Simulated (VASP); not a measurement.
# CdS (F-43m) in VASP: dielectric tensor with r2SCAN

Aim: the dielectric tensor of CdS with r2SCAN.

All numbers are computed with VASP 6.6.1; they aren't measurements. Logs are shortened: lines on timing, memory, paths and dates and some standing lists are left out, and cuts for length are marked.

### Step 1. The cell of the first run

It takes space group F-43m (No. 216, cubic). Conventional cell: a = 5.878 Å, b = 5.878 Å, c = 5.878 Å, α = 90.00°, β = 90.00°, γ = 90.00°. Within 3.4 Å of Cd (site symmetry -43m) lie 4 S at 2.55 Å. S (site symmetry -43m) has 4 Cd at 2.55 Å within 3.4 Å.

### Step 2. Dielectric tensor, r2SCAN

Input file INCAR:

```
PREC = Accurate
ENCUT = 520
EDIFF = 1E-8
ISMEAR = 0
SIGMA = 0.01
LREAL = False
LASPH = True
NELM = 100
ALGO = Normal
ISIF = 2
LWAVE = False
LCHARG = False
METAGGA = R2SCAN
LMIXTAU = True
LCALCEPS = True
```

Input file KPOINTS:

```
Automatic mesh
0
Gamma
  6 6 6
```

Input file POSCAR:

```
CdS
1.0
    0.0000000000      2.9392146858      2.9392146858
    2.9392146858      0.0000000000      2.9392146858
    2.9392146858      2.9392146858      0.0000000000
Cd S
1 1
Direct
    0.0000000000      0.0000000000      0.0000000000
    0.2500000000      0.2500000000      0.2500000000
```

Potentials or basis: VASP PAW PBE potentials, release 64 (Cd, S).

Launch:

```console
cat potpaw_PBE.64/Cd/POTCAR potpaw_PBE.64/S/POTCAR > POTCAR
mpirun -np 1 vasp_std > vasp.out
```

OUTCAR:

```text
PREC = Accurate
   ENCUT = 520
   EDIFF = 1E-8
   ISMEAR = 0
   LREAL = False
   LASPH = True
   NELM = 100
   ISIF = 2
   METAGGA = R2SCAN

 ion  position               nearest neighbor table
   1  0.000  0.000  0.000-   2 2.55   2 2.55   2 2.55   2 2.55
   2  0.250  0.250  0.250-   1 2.55   1 2.55   1 2.55   1 2.55

  LATTYP: Found a face centered cubic cell.
 ALAT       =     5.8784293716

  Lattice vectors:

 A1 = (   0.0000000000,   2.9392146858,   2.9392146858)
 A2 = (   2.9392146858,   0.0000000000,   2.9392146858)
 A3 = (   2.9392146858,   2.9392146858,   0.0000000000)

Analysis of symmetry for initial positions (statically):
=====================================================================
 Subroutine PRICEL returns:
 Original cell was already a primitive cell.

 Routine SETGRP: Setting up the symmetry group for a
 face centered cubic supercell.

 Subroutine GETGRP returns: Found 24 space group operations
 (whereof 24 operations were pure point group operations)
 out of a pool of 48 trial point group operations.

The static configuration has the point symmetry T_d .

Analysis of symmetry for dynamics (positions and initial velocities):
=====================================================================
 Subroutine PRICEL returns:
 Original cell was already a primitive cell.

 Routine SETGRP: Setting up the symmetry group for a
 face centered cubic supercell.

 Subroutine GETGRP returns: Found 24 space group operations
 (whereof 24 operations were pure point group operations)
 out of a pool of 48 trial point group operations.

The dynamic configuration has the point symmetry T_d .

 Subroutine INISYM returns: Found 24 space group operations
 (whereof 24 operations are pure point group operations),
 and found     1 'primitive' translations

----------------------------------------------------------------------------------------

                                     Primitive cell

  volume of cell :      50.7837

  direct lattice vectors                    reciprocal lattice vectors
     0.000000000  2.939214686  2.939214686    -0.170113467  0.170113467  0.170113467
     2.939214686  0.000000000  2.939214686     0.170113467 -0.170113467  0.170113467
     2.939214686  2.939214686  0.000000000     0.170113467  0.170113467 -0.170113467

  length of vectors
     4.156677271  4.156677271  4.156677271     0.294645168  0.294645168  0.294645168

  position of ions in fractional coordinates (direct lattice)
     0.000000000  0.000000000  0.000000000
     0.250000000  0.250000000  0.250000000

  ion indices of the primitive-cell ions
   primitive index   ion index
                 1           1
                 2           2

----------------------------------------------------------------------------------------

 KPOINTS: Automatic mesh

Automatic generation of k-mesh.
 Grid dimensions read from file:
 generate k-points for:    6    6    6

 Generating k-lattice:

  Cartesian coordinates                     Fractional coordinates (reciprocal lattice)
    -0.028352244  0.028352244  0.028352244     0.166666667  0.000000000  0.000000000
     0.028352244 -0.028352244  0.028352244     0.000000000  0.166666667  0.000000000
     0.028352244  0.028352244 -0.028352244     0.000000000  0.000000000  0.166666667

  Length of vectors
     0.049107528  0.049107528  0.049107528

  Shift w.r.t. Gamma in fractional coordinates (k-lattice)
     0.000000000  0.000000000  0.000000000

 Subroutine IBZKPT returns following result:
 ===========================================

 Found     16 irreducible k-points:

 Following reciprocal coordinates:
            Coordinates               Weight
  0.000000  0.000000  0.000000      1.000000
  0.166667  0.000000  0.000000      8.000000
  0.333333  0.000000  0.000000      8.000000
  0.500000  0.000000  0.000000      4.000000
  0.166667  0.166667  0.000000      6.000000
  0.333333  0.166667  0.000000     24.000000
[... 8 lines left out ...]
 -0.333333  0.333333  0.166667     24.000000
 -0.333333  0.500000  0.166667     12.000000
   k-points           NKPTS =     16   k-points in BZ     NKDIM =     16   number of bands    NBANDS=     13
   number of dos      NEDOS =    301   number of ions     NIONS =      2
   total plane-waves  NPLWV =  32768
   dimension x,y,z NGX =    32 NGY =   32 NGZ =   32
   dimension x,y,z NGXF=    64 NGYF=   64 NGZF=   64
   ions per type =               1   1
   NGX,Y,Z   is equivalent  to a cutoff of  12.80, 12.80, 12.80 a.u.
   NGXF,Y,Z  is equivalent  to a cutoff of  25.60, 25.60, 25.60 a.u.
 SYSTEM =  unknown system
   PREC   = accura    normal or accurate (medium, high low for compatibility)
   ISTART =      0    job   : 0-new  1-cont  2-samecut
   ICHARG =      2    charge: 1-file 2-atom 10-const
   ISPIN  =      1    spin polarized calculation?
   LNONCOLLINEAR =      F non collinear calculations
   LSORBIT =      F    spin-orbit coupling
   LASPH  =      T    aspherical Exc in radial PAW
   ENCUT  =  520.0 eV  38.22 Ry    6.18 a.u.   7.73  7.73  7.73*2*pi/ulx,y,z
   NELM   =    100;   NELMIN=  2; NELMDL= -5     # of ELM steps
   EDIFF  = 0.1E-07   stopping-criterion for ELM
   LREAL  =      F    real-space projection
   EDIFFG = 0.1E-06   stopping-criterion for IOM
   NSW    =      0    number of steps for IOM
   IBRION =     -1    ionic relax: 0-MD 1-quasi-New 2-CG
   NFREE  =      0    steps in history (QN), initial steepest desc. (CG)
   ISIF   =      2    stress and relaxation
   ISYM   =      2    0-nonsym 1-usesym 2-fastsym
   POTIM  = 0.5000    time-step for ionic-motion
   TEBEG  =    0.0;   TEEND  =   0.0 temperature during run
   PSTRESS=    0.0 pullay stress
   NELECT =      18.0000    total number of electrons
   NUPDOWN=      -1.0000    fix difference up-down
   EMIN   =  10.00;   EMAX   =-10.00  energy-range for DOS
   EFERMI =   0.00;   METHOD = LEGACY
   ISMEAR =     0;   SIGMA  =   0.01  broadening in eV -4-tet -1-fermi 0-gaus
   EFERMI_NEDOS =   21; number of points for ismear=-14 and -15
   IALGO  =     38    algorithm
   IMIX   =      4    mixing-type and parameters
     AMIX     =   0.40;   BMIX     =  1.00
     AMIX_MAG =   1.60;   BMIX_MAG =  1.00
  volume/ion in A,a.u.               =      25.39       171.35
  Fermi-wavevector in a.u.,A,eV,Ry     =   1.158576  2.189390 18.263064  1.342297
  Thomas-Fermi vector in A             =   2.295176
   LORBIT       =      0    0 simple, 1 ext, 2 COOP (PROOUT), +10 PAW based schemes
   METAGGA = R2SCAN    functional components
   LHFCALC =     F    Hartree Fock is set to
   AEXX    =    0.0000 exact exchange contribution
   IVDW    =     0    specifies the selected vdW correction
   LEPSILON=     F    determine dielectric tensor
   LRPA    =     F    only Hartree local field effects (RPA)
   LRPA       =     F
 non-spin polarized calculation
 Gauss-broadening in eV      SIGMA  =   0.01
  energy-cutoff  :      520.00
  volume of cell :       50.78
 maximum number of plane-waves:      1381
   NGX = 15   NGY = 15   NGZ = 15

 number of electron      18.0000005 magnetization

 Free energy of the ion-electron system (eV)
  ---------------------------------------------------
  ext. energy  EPLUGINS =         0.00000000
  ---------------------------------------------------
  free energy    TOTEN  =       -29.68448667 eV

  energy without entropy =      -29.68448667  energy(sigma->0) =      -29.68448667

 E-fermi :   0.8958     XC(G=0):  -9.6185

 val. band max:        0.8544227470   @ k =   0.0000   0.0000   0.0000
 cond. band min:   10000.0000000000   @ k =   0.0000   0.0000   0.0000
 fundamental gap:   9999.1455772530
 Fermi energy:         0.8957993715

 k-point     1 :       0.0000    0.0000    0.0000
  band No.  band energies     occupation
      1     -11.8768      2.00000
      2      -7.0338      2.00000
      3      -7.0333      2.00000
      4      -7.0329      2.00000
      5      -6.5529      2.00000
      6      -6.5529      2.00000
      7       0.8539      2.00000
      8       0.8544      2.00000
      9       0.8544      2.00000
     10   10000.0000      0.00000
     11   10000.0000      0.00000
     12   10000.0000      0.00000
     13   10000.0000      0.00000
[... 353 lines left out ...]
 k-point    24 :       0.0000    0.3333    0.1667
  band No.  band energies     occupation
      1     -11.5728      2.00000
      2      -6.9153      2.00000
      3      -6.8845      2.00000
      4      -6.7158      2.00000
      5      -6.5278      2.00000
      6      -6.5136      2.00000
      7      -1.9444      2.00000
      8      -0.1180      2.00000
      9      -0.0798      2.00000
     10   10000.0000      0.00000
     11   10000.0000      0.00000
     12   10000.0000      0.00000
     13   10000.0000      0.00000

 [... further k-points ...]

------------------------ aborting loop because EDIFF is reached ----------------------------------------

            Ionic dipole moment: p[ion]=(     8.81764     8.81764     8.81764 ) |e| Angst

 Total electronic dipole moment: p[elc]=(     0.00710     0.00710     0.01942 ) |e| Angst

 MACROSCOPIC STATIC DIELECTRIC TENSOR (including local field effects)
 ------------------------------------------------------
           5.391835     0.000000    -0.000000
           0.000000     5.391835     0.000000
          -0.000000     0.000000     5.391835
 ------------------------------------------------------

 PIEZOELECTRIC TENSOR (including local field effects) (e Angst)
          XX          YY          ZZ          XY          YZ          ZX
  --------------------------------------------------------------------------------
  x    -0.00000     0.00000     0.00000     0.00000    -1.92153    -0.00000
  y     0.00000     0.00000     0.00000    -0.00000     0.00000    -1.92153
  z    -0.00000    -0.00000     0.00000    -1.92153     0.00000    -0.00000

 PIEZOELECTRIC TENSOR (including local field effects) (C/m^2)
          XX          YY          ZZ          XY          YZ          ZX
  --------------------------------------------------------------------------------
  x    -0.00000     0.00000     0.00000     0.00000    -0.60622    -0.00000
  y     0.00000     0.00000     0.00000    -0.00000     0.00000    -0.60622
  z    -0.00000    -0.00000     0.00000    -0.60622     0.00000    -0.00000

 BORN EFFECTIVE CHARGES (including local field effects) (in |e|, cummulative output)
 ---------------------------------------------------------------------------------
 ion    1
    1     2.19110    -0.00000     0.00000
    2     0.00000     2.19110    -0.00000
    3     0.00000     0.00000     2.19110
 ion    2
    1    -2.19110     0.00000     0.00000
    2     0.00000    -2.19110     0.00000
    3     0.00000     0.00000    -2.19110

  FORCE on cell =-STRESS in cart. coord.  units (eV):
  Direction    XX          YY          ZZ          XY          YZ          ZX
  --------------------------------------------------------------------------------------
  -------------------------------------------------------------------------------------
  Total        0.0929693      0.0929693      0.0929693      0.0000000     -0.0000000      0.0000000
  in kB        2.9330950      2.9330950      2.9330950      0.0000000     -0.0000000      0.0000000
  external PRESSURE =       2.9330950 kB  Pullay stress =       0.0000000 kB

 VOLUME and BASIS-vectors are now :
 -----------------------------------------------------------------------------
  energy-cutoff  :      520.00
  volume of cell :       50.78
      direct lattice vectors                 reciprocal lattice vectors
     0.000000000  2.939214686  2.939214686    -0.170113467  0.170113467  0.170113467
     2.939214686  0.000000000  2.939214686     0.170113467 -0.170113467  0.170113467
     2.939214686  2.939214686  0.000000000     0.170113467  0.170113467 -0.170113467

 POSITION                                       TOTAL-FORCE (eV/Angst)
 -----------------------------------------------------------------------------------
      0.00000      0.00000      0.00000         0.000000      0.000000     -0.000000
      1.46961      1.46961      1.46961        -0.000000     -0.000000      0.000000
 -----------------------------------------------------------------------------------
    total drift:                               -0.000004     -0.000004     -0.000004

  FREE ENERGIE OF THE ION-ELECTRON SYSTEM (eV)
  ---------------------------------------------------
  free  energy   TOTEN  =       -29.6844866708 eV

  energy  without entropy=      -29.6844866708  energy(sigma->0) =      -29.68448667
```

It took 12 min on 1 thread of Intel Xeon 6975P-C (Granite Rapids), shared host; peak memory 0.34 GiB.

What came out:

| Property | Result |
| --- | --- |
| Band gap on the k mesh | 1.54 eV, direct |
| Electronic dielectric tensor (diagonal) | 5.39 |
| Born charges (mean of the diagonal) | Cd +2.19; S -2.19 e |

Electronic dielectric tensor:
```
5.39 0.00 0.00
0.00 5.39 0.00
0.00 0.00 5.39
```

Born effective charge tensors (e):
atom 1, Cd
```
2.19 0.00 0.00
0.00 2.19 0.00
0.00 0.00 2.19
```
atom 2, S
```
-2.19  0.00  0.00
 0.00 -2.19  0.00
 0.00  0.00 -2.19
```

Dipole moments of the cell (e·Å, modulo the quantum; the electronic one includes what the last applied field induces): ionic 8.818, 8.818, 8.818; electronic 0.007, 0.007, 0.019

Caveat: the PAW data sets were made with another functional, which shifts forces and pressure a little. r2SCAN opens gaps a little over a GGA but as a rule still falls short of measured ones.

Where the log of VASP gives a gap of about 10000 eV, its empty bands hold a placeholder energy. The results here don't use that gap.

A field or a displacement lowers the symmetry, so a later listing in VASP's log can have more k points than the NKPTS at its start.

Follow-up:

The output of the VASP run above holds a warning:

```
One or more components of EFIELD_PEAD are too large for comfort. In
all probability, you are too near to the onset of Zener tunneling.
Possible SOLUTIONS:
) Choose a smaller electric field.
) Use a less dense grid of k-points.
```

The finite field is too strong for this gap and k mesh. Near the onset of Zener tunnelling the polarised state is no longer stable, and the response needn't be linear. A weaker field also needs a tight EDIFF, as the signal shrinks with it.

The run was repeated with this line in the INCAR, and nothing else changed:

```
EFIELD_PEAD = 0.002 0.002 0.002
```

The warning no longer appears.

|  | first run | second run |
| --- | --- | --- |
| electronic dielectric constant, mean of the diagonal | 5.39 | 5.38 |
| largest Born charge in size, mean of the diagonal (e) | 2.19 | 2.28 |

With the change the largest Born charge rises by 0.09 e. The weaker field's signal is nearer the noise of the electronic convergence, so the difference is a guide to the uncertainty rather than a correction.

Both runs used VASP 6.6.1, the later one in a build with local bug fixes that don't change this comparison. The second took 14 min on one core of an Intel Xeon Platinum 8375C, on a shared host.
